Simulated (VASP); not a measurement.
# Si5N (P-6m2) in VASP: relaxation of cell and atoms with PBE

Aim: the relaxation of cell and atoms of Si5N with PBE.

Everything below comes from runs of VASP 6.6.1. Logs are shortened: lines on timing, memory, paths and dates and some standing lists are left out, and cuts for length are marked.

**1. The cell of the first run**

It takes space group P-6m2 (No. 187, hexagonal). Conventional cell: a = 2.702 Å, b = 2.702 Å, c = 12.067 Å, α = 90.00°, β = 90.00°, γ = 120.00°. Si (site symmetry 3m) has 3 N at 2.06 Å and 10 Si at 2.68 to 2.89 Å within 2.9 Å. Within 3.6 Å of Si (site symmetry 3m) lie 12 Si at 2.70 to 2.89 Å. Si (site symmetry -6m2) has 12 Si at 2.70 to 2.74 Å within 3.6 Å. Within 2.8 Å of N (site symmetry -6m2) lie 6 Si at 2.06 Å and 6 N at 2.70 Å.

The cell was generated, and may not be a known phase.

**2. Relaxation of cell and atoms, PBE**

INCAR

```
SYSTEM = Si5N
PREC = Accurate ; ENCUT = 600
EDIFF = 1E-7 ; ISMEAR = 0
SIGMA = 0.1 ; LREAL = .False.
LASPH = .True. ; NELM = 120
ALGO = Normal ; ISIF = 3
LWAVE = .False. ; LCHARG = .False.
GGA = PE ; IBRION = 2
NSW = 100 ; EDIFFG = -0.01
GGA_COMPAT = .False. ; NELMIN = 4
```

KPOINTS

```
Automatic mesh
0
Gamma
  18 18 4
  0 0 0
```

POSCAR

```
Si5N
1.0
    2.7015106253      0.0000000000      0.0000000000
   -1.3507553126      2.3395768301      0.0000000000
    0.0000000000      0.0000000000     12.0667877473
Si N
5 1
Direct
    0.0000000000      0.0000000000      0.6110875514
    0.6666666667      0.3333333333      0.8131657192
    0.0000000000      0.0000000000      0.0000000000
    0.6666666667      0.3333333333      0.1868342808
    0.0000000000      0.0000000000      0.3889124486
    0.6666666667      0.3333333333      0.5000000000
```

Potentials or basis: VASP PAW PBE potentials, release 64 (Si, N).

Run with:

```console
cat potpaw_PBE.64/Si/POTCAR potpaw_PBE.64/N/POTCAR > POTCAR
mpirun -np 1 vasp_std > vasp.out
```

OUTCAR:

```text
SYSTEM = Si5N
   PREC = Accurate
   ENCUT = 600
   EDIFF = 1E-7
   ISMEAR = 0
   LREAL = .False.
   LASPH = .True.
   NELM = 120
   ISIF = 3
   GGA = PE
   IBRION = 2
   NSW = 100
   EDIFFG = -0.01
   NELMIN = 4

 ion  position               nearest neighbor table
   1  0.000  0.000  0.611-   6 2.06   6 2.06   6 2.06   5 2.68   2 2.89   2 2.89   2 2.89
   2  0.667  0.333  0.813-   3 2.74   3 2.74   3 2.74   1 2.89   1 2.89   1 2.89
   3  0.000  0.000  0.000-   2 2.74   4 2.74   2 2.74   4 2.74   2 2.74   4 2.74
   4  0.667  0.333  0.187-   3 2.74   3 2.74   3 2.74   5 2.89   5 2.89   5 2.89
   5  0.000  0.000  0.389-   6 2.06   6 2.06   6 2.06   1 2.68   4 2.89   4 2.89   4 2.89
   6  0.667  0.333  0.500-   1 2.06   5 2.06   1 2.06   5 2.06   1 2.06   5 2.06

  LATTYP: Found a hexagonal cell.
 ALAT       =     2.7015106253
 C/A-ratio  =     4.4666815797

  Lattice vectors:

 A1 = (   2.7015106253,   0.0000000000,   0.0000000000)
 A2 = (  -1.3507553126,   2.3395768301,   0.0000000000)
 A3 = (   0.0000000000,   0.0000000000,  12.0667877473)

Analysis of symmetry for initial positions (statically):
=====================================================================
 Subroutine PRICEL returns:
 Original cell was already a primitive cell.

 Routine SETGRP: Setting up the symmetry group for a
 hexagonal supercell.

 Subroutine GETGRP returns: Found 12 space group operations
 (whereof 12 operations were pure point group operations)
 out of a pool of 24 trial point group operations.

The static configuration has the point symmetry D_3h.

Analysis of symmetry for dynamics (positions and initial velocities):
=====================================================================
 Subroutine PRICEL returns:
 Original cell was already a primitive cell.

 Routine SETGRP: Setting up the symmetry group for a
 hexagonal supercell.

 Subroutine GETGRP returns: Found 12 space group operations
 (whereof 12 operations were pure point group operations)
 out of a pool of 24 trial point group operations.

The dynamic configuration has the point symmetry D_3h.

 Subroutine INISYM returns: Found 12 space group operations
 (whereof 12 operations are pure point group operations),
 and found     1 'primitive' translations

----------------------------------------------------------------------------------------

                                     Primitive cell

  volume of cell :      76.2668

  direct lattice vectors                    reciprocal lattice vectors
     2.701510625  0.000000000  0.000000000     0.370163267  0.213713862  0.000000000
    -1.350755313  2.339576830  0.000000000     0.000000000  0.427427724  0.000000000
     0.000000000  0.000000000 12.066787747     0.000000000  0.000000000  0.082872097

  length of vectors
     2.701510625  2.701510625 12.066787747     0.427427724  0.427427724  0.082872097

  position of ions in fractional coordinates (direct lattice)
     0.000000000  0.000000000  0.611087551
     0.666666667  0.333333333  0.813165719
     0.000000000  0.000000000  0.000000000
     0.666666667  0.333333333  0.186834281
     0.000000000  0.000000000  0.388912449
     0.666666667  0.333333333  0.500000000

  ion indices of the primitive-cell ions
   primitive index   ion index
                 1           1
                 2           2
                 3           3
                 4           4
                 5           5
                 6           6

----------------------------------------------------------------------------------------

 KPOINTS: Automatic mesh

Automatic generation of k-mesh.
 Grid dimensions read from file:
 generate k-points for:   18   18    4

 Generating k-lattice:

  Cartesian coordinates                     Fractional coordinates (reciprocal lattice)
     0.020564626  0.011872992  0.000000000     0.055555556 -0.000000000  0.000000000
     0.000000000  0.023745985  0.000000000     0.000000000  0.055555556  0.000000000
     0.000000000  0.000000000  0.020718024     0.000000000  0.000000000  0.250000000

  Length of vectors
     0.023745985  0.023745985  0.020718024

  Shift w.r.t. Gamma in fractional coordinates (k-lattice)
     0.000000000  0.000000000  0.000000000

 Subroutine IBZKPT returns following result:
 ===========================================

 Found    111 irreducible k-points:

 Following reciprocal coordinates:
            Coordinates               Weight
  0.000000  0.000000  0.000000      1.000000
  0.055556 -0.000000  0.000000      6.000000
  0.111111 -0.000000  0.000000      6.000000
  0.166667 -0.000000  0.000000      6.000000
  0.222222 -0.000000  0.000000      6.000000
  0.277778  0.000000  0.000000      6.000000
[... 16 lines left out ...]
  0.333333  0.111111  0.000000     12.000000
  0.388889  0.111111  0.000000     12.000000
 [... further k-points ...]
   k-points           NKPTS =    111   k-points in BZ     NKDIM =    111   number of bands    NBANDS=     16
   number of dos      NEDOS =    301   number of ions     NIONS =      6
   total plane-waves  NPLWV =  55296
   dimension x,y,z NGX =    24 NGY =   24 NGZ =   96
   dimension x,y,z NGXF=    48 NGYF=   48 NGZF=  192
   ions per type =               5   1
   NGX,Y,Z   is equivalent  to a cutoff of  14.77, 14.77, 13.23 a.u.
   NGXF,Y,Z  is equivalent  to a cutoff of  29.54, 29.54, 26.45 a.u.
 SYSTEM =  Si5N
   PREC   = accura    normal or accurate (medium, high low for compatibility)
   ISTART =      0    job   : 0-new  1-cont  2-samecut
   ICHARG =      2    charge: 1-file 2-atom 10-const
   ISPIN  =      1    spin polarized calculation?
   LNONCOLLINEAR =      F non collinear calculations
   LSORBIT =      F    spin-orbit coupling
   LASPH  =      T    aspherical Exc in radial PAW
   ENCUT  =  600.0 eV  44.10 Ry    6.64 a.u.   5.40  5.40 24.10*2*pi/ulx,y,z
   NELM   =    120;   NELMIN=  4; NELMDL= -5     # of ELM steps
   EDIFF  = 0.1E-06   stopping-criterion for ELM
   LREAL  =      F    real-space projection
   EDIFFG = -.1E-01   stopping-criterion for IOM
   NSW    =    100    number of steps for IOM
   IBRION =      2    ionic relax: 0-MD 1-quasi-New 2-CG
   NFREE  =      1    steps in history (QN), initial steepest desc. (CG)
   ISIF   =      3    stress and relaxation
   ISYM   =      2    0-nonsym 1-usesym 2-fastsym
   POTIM  = 0.5000    time-step for ionic-motion
   TEBEG  =    0.0;   TEEND  =   0.0 temperature during run
   PSTRESS=    0.0 pullay stress
   NELECT =      25.0000    total number of electrons
   NUPDOWN=      -1.0000    fix difference up-down
   EMIN   =  10.00;   EMAX   =-10.00  energy-range for DOS
   EFERMI =   0.00;   METHOD = LEGACY
   ISMEAR =     0;   SIGMA  =   0.10  broadening in eV -4-tet -1-fermi 0-gaus
   EFERMI_NEDOS =   21; number of points for ismear=-14 and -15
   IALGO  =     38    algorithm
   IMIX   =      4    mixing-type and parameters
     AMIX     =   0.40;   BMIX     =  1.00
     AMIX_MAG =   1.60;   BMIX_MAG =  1.00
  volume/ion in A,a.u.               =      12.71        85.78
  Fermi-wavevector in a.u.,A,eV,Ry     =   1.128781  2.133086 17.335810  1.274146
  Thomas-Fermi vector in A             =   2.265472
   LORBIT       =      0    0 simple, 1 ext, 2 COOP (PROOUT), +10 PAW based schemes
   GGA     = PE    functional components
   LHFCALC =     F    Hartree Fock is set to
   AEXX    =    0.0000 exact exchange contribution
   IVDW    =     0    specifies the selected vdW correction
   LEPSILON=     F    determine dielectric tensor
   LRPA    =     F    only Hartree local field effects (RPA)
 conjugate gradient relaxation of ions
 non-spin polarized calculation
 Gauss-broadening in eV      SIGMA  =   0.10
  energy-cutoff  :      600.00
  volume of cell :       76.27
 maximum number of plane-waves:      2594
 NGX is ok and might be reduce to    24
   NGX = 11   NGY = 11   NGZ = 49

--------------------------------------- Ionic step        1  -------------------------------------------

 number of electron      25.0000000 magnetization

 Free energy of the ion-electron system (eV)
  ---------------------------------------------------
  ext. energy  EPLUGINS =         0.00000000
  ---------------------------------------------------
  free energy    TOTEN  =       -32.58634229 eV

  energy without entropy =      -32.57803175  energy(sigma->0) =      -32.58218702

------------------------ aborting loop because EDIFF is reached ----------------------------------------

  FORCE on cell =-STRESS in cart. coord.  units (eV):
  Direction    XX          YY          ZZ          XY          YZ          ZX
  --------------------------------------------------------------------------------------
  -------------------------------------------------------------------------------------
  Total        0.1988817      0.1988817     -0.5655423      0.0000000     -0.0000000     -0.0000000
  in kB        4.1780135      4.1780135    -11.8806457      0.0000000     -0.0000000     -0.0000000
  external PRESSURE =      -1.1748729 kB  Pullay stress =       0.0000000 kB
[... 101 lines left out ...]
  FREE ENERGIE OF THE ION-ELECTRON SYSTEM (eV)
  ---------------------------------------------------
  free  energy   TOTEN  =       -32.5887661856 eV

  energy  without entropy=      -32.5792870191  energy(sigma->0) =      -32.58402660

[... ionic steps 4 to 9 ...]

--------------------------------------- Ionic step       10  -------------------------------------------

 number of electron      25.0000000 magnetization

------------------------ aborting loop because EDIFF is reached ----------------------------------------

  FORCE on cell =-STRESS in cart. coord.  units (eV):
  Direction    XX          YY          ZZ          XY          YZ          ZX
  --------------------------------------------------------------------------------------
  -------------------------------------------------------------------------------------
  Total        0.0177759      0.0177759     -0.0499156      0.0000000      0.0000000     -0.0000000
  in kB        0.3761462      0.3761462     -1.0562341      0.0000000      0.0000000     -0.0000000
  external PRESSURE =      -0.1013139 kB  Pullay stress =       0.0000000 kB
[... 65 lines left out ...]
  energy  without entropy=      -32.5809934330  energy(sigma->0) =      -32.58613629

--------------------------------------- Ionic step       12  -------------------------------------------

 number of electron      25.0000000 magnetization

 Free energy of the ion-electron system (eV)
  ---------------------------------------------------
  ext. energy  EPLUGINS =         0.00000000
  ---------------------------------------------------
  free energy    TOTEN  =       -32.59135437 eV

  energy without entropy =      -32.58104892  energy(sigma->0) =      -32.58620164

 E-fermi :  10.6131     XC(G=0): -11.4757

 val. band max:       10.6046061652   @ k =   0.3333   0.3333   0.0000
 cond. band min:      10.6147104103   @ k =   0.3333  -0.0000   0.2500
 fundamental gap:      0.0101042451
 Fermi energy:        10.6131209578

 k-point     1 :       0.0000    0.0000    0.0000
  band No.  band energies     occupation
      1      -9.2260      2.00000
      2      -3.5375      2.00000
      3      -3.2203      2.00000
      4      -1.1791      2.00000
      5      -0.5304      2.00000
      6       3.6242      2.00000
[... 8 lines left out ...]
     15      19.2282      0.00000
     16      19.5517      0.00000
[... 420 lines left out ...]
  band No.  band energies     occupation
      1      -5.9651      2.00000
      2      -0.0423      2.00000
      3       1.6295      2.00000
      4       1.8335      2.00000
      5       3.5406      2.00000
      6       4.6655      2.00000
[... 8 lines left out ...]
     15      11.6195      0.00000
     16      11.9049      0.00000

 [... further k-points ...]

------------------------ aborting loop because EDIFF is reached ----------------------------------------

  FORCE on cell =-STRESS in cart. coord.  units (eV):
  Direction    XX          YY          ZZ          XY          YZ          ZX
  --------------------------------------------------------------------------------------
  -------------------------------------------------------------------------------------
  Total        0.0074954      0.0074954      0.0060432      0.0000000      0.0000000     -0.0000000
  in kB        0.1586139      0.1586139      0.1278822      0.0000000      0.0000000     -0.0000000
  external PRESSURE =       0.1483700 kB  Pullay stress =       0.0000000 kB
[... 21 lines left out ...]
  FREE ENERGIE OF THE ION-ELECTRON SYSTEM (eV)
  ---------------------------------------------------
  free  energy   TOTEN  =       -32.5913543694 eV

  energy  without entropy=      -32.5810489177  energy(sigma->0) =      -32.58620164

 reached required accuracy - stopping structural energy minimisation
```

Run time: 27 min. Hardware: 1 thread of Oxide Virtual Turin-like, shared host; peak memory 0.29 GiB.

Results:

* Free energy: -32.5914 eV
* Relaxed volume: 12.62 Å³/atom
* Relaxed cell: a = 2.708 Å, b = 2.708 Å, c = 11.925 Å, α = 90.00°, β = 90.00°, γ = 120.00°
* Space group after relaxing (to 0.1 Å): P-6m2 (No. 187)
* Energy gained by relaxing: 0.8 meV/atom
* Ionic steps: 12
* Pressure after relaxing: 0.0 GPa

Step by step:
| step | energy change (eV) | largest force (eV/Å) | pressure (GPa) | volume (Å³) |
| --- | --- | --- | --- | --- |
| 1 | 0.0000 | 0.0235 | -0.12 | 76.27 |
| 2 | -0.0023 | 0.1392 | -0.07 | 76.16 |
| 3 | -0.0024 | 0.1575 | -0.05 | 76.15 |
| 4 | -0.0039 | 0.0581 | -0.16 | 76.06 |
| 5 | -0.0043 | 0.0373 | -0.27 | 75.98 |
| 6 | -0.0046 | 0.0357 | 0.02 | 75.74 |
| 7 | -0.0046 | 0.0354 | 0.06 | 75.70 |
| 8 | -0.0048 | 0.0287 | 0.05 | 75.70 |
| 9 | -0.0050 | 0.0206 | 0.00 | 75.71 |
| 10 | -0.0050 | 0.0233 | -0.01 | 75.72 |
| 11 | -0.0049 | 0.0423 | 0.07 | 75.71 |
| 12 | -0.0050 | 0.0004 | 0.01 | 75.71 |

Final structure:
```xyz
6
Lattice="2.7076 0.0000 0.0000 -1.3538 2.3448 0.0000 0.0000 0.0000 11.9253" Properties=species:S:1:pos:R:3 pbc="T T T"
Si    0.0000    0.0000    7.3012
Si    1.3538    0.7816    9.6784
Si    0.0000    0.0000    0.0000
Si    1.3538    0.7816    2.2469
Si    0.0000    0.0000    4.6241
N     1.3538    0.7816    5.9627
```

Levels at points of the mesh, in eV from the Fermi level:
```tsv
k point	band 10	band 11	band 12	band 13	band 14	band 15	band 16
(0.00, 0.00, 0.00)	-1.25	-0.05	4.50	5.59	8.62	8.62	8.94
(0.50, 0.00, 0.00)	-4.39	-4.18	-1.69	-1.15	-0.57	1.16	3.31
(0.00, 0.00, 0.50)	-2.34	2.12	3.11	5.88	8.45	8.69	8.69
(0.50, 0.00, 0.50)	-4.06	-3.28	-2.58	-2.31	0.81	1.65	2.67
```

Caveat: the highest band isn't always empty, so the run may have too few bands.

Refining the calculation:

There is a warning in the output of the VASP run above:

```
Your highest band is occupied at some k-points! Unless you are
performing a calculation for an insulator or semiconductor, without
unoccupied bands, you have included TOO FEW BANDS!! Please increase
the parameter NBANDS in file INCAR to ensure that the highest band
is unoccupied at all k-points. It is always recommended to include
a few unoccupied bands to accelerate the convergence of
molecular-dynamics runs (even for insulators or semiconductors),
since the presence of unoccupied bands improves wavefunction
prediction and helps to suppress 'band-crossings'.
```

With 16 bands the highest one wasn't always empty. A run without an empty band can't tell whether further states should be occupied, and if they should, its results are off.

The run was repeated with this line in the INCAR, and nothing else changed:

```
NBANDS = 23
```

The warning no longer appears.

|  | first run | second run |
| --- | --- | --- |
| energy per atom, σ → 0 (eV) | -5.4310 | -5.4318 |
| relaxed volume per atom (Å³) | 12.62 | 12.62 |
| relaxed length of the first cell vector (Å) | 2.708 | 2.708 |
| relaxed length of the third cell vector (Å) | 11.925 | 11.924 |

Here the values hardly move, which could only be known by checking.

Both runs used VASP 6.6.1, the later one in a build with local bug fixes. The second took 11 min on one core of an Intel Xeon 6975P-C, on a shared host.
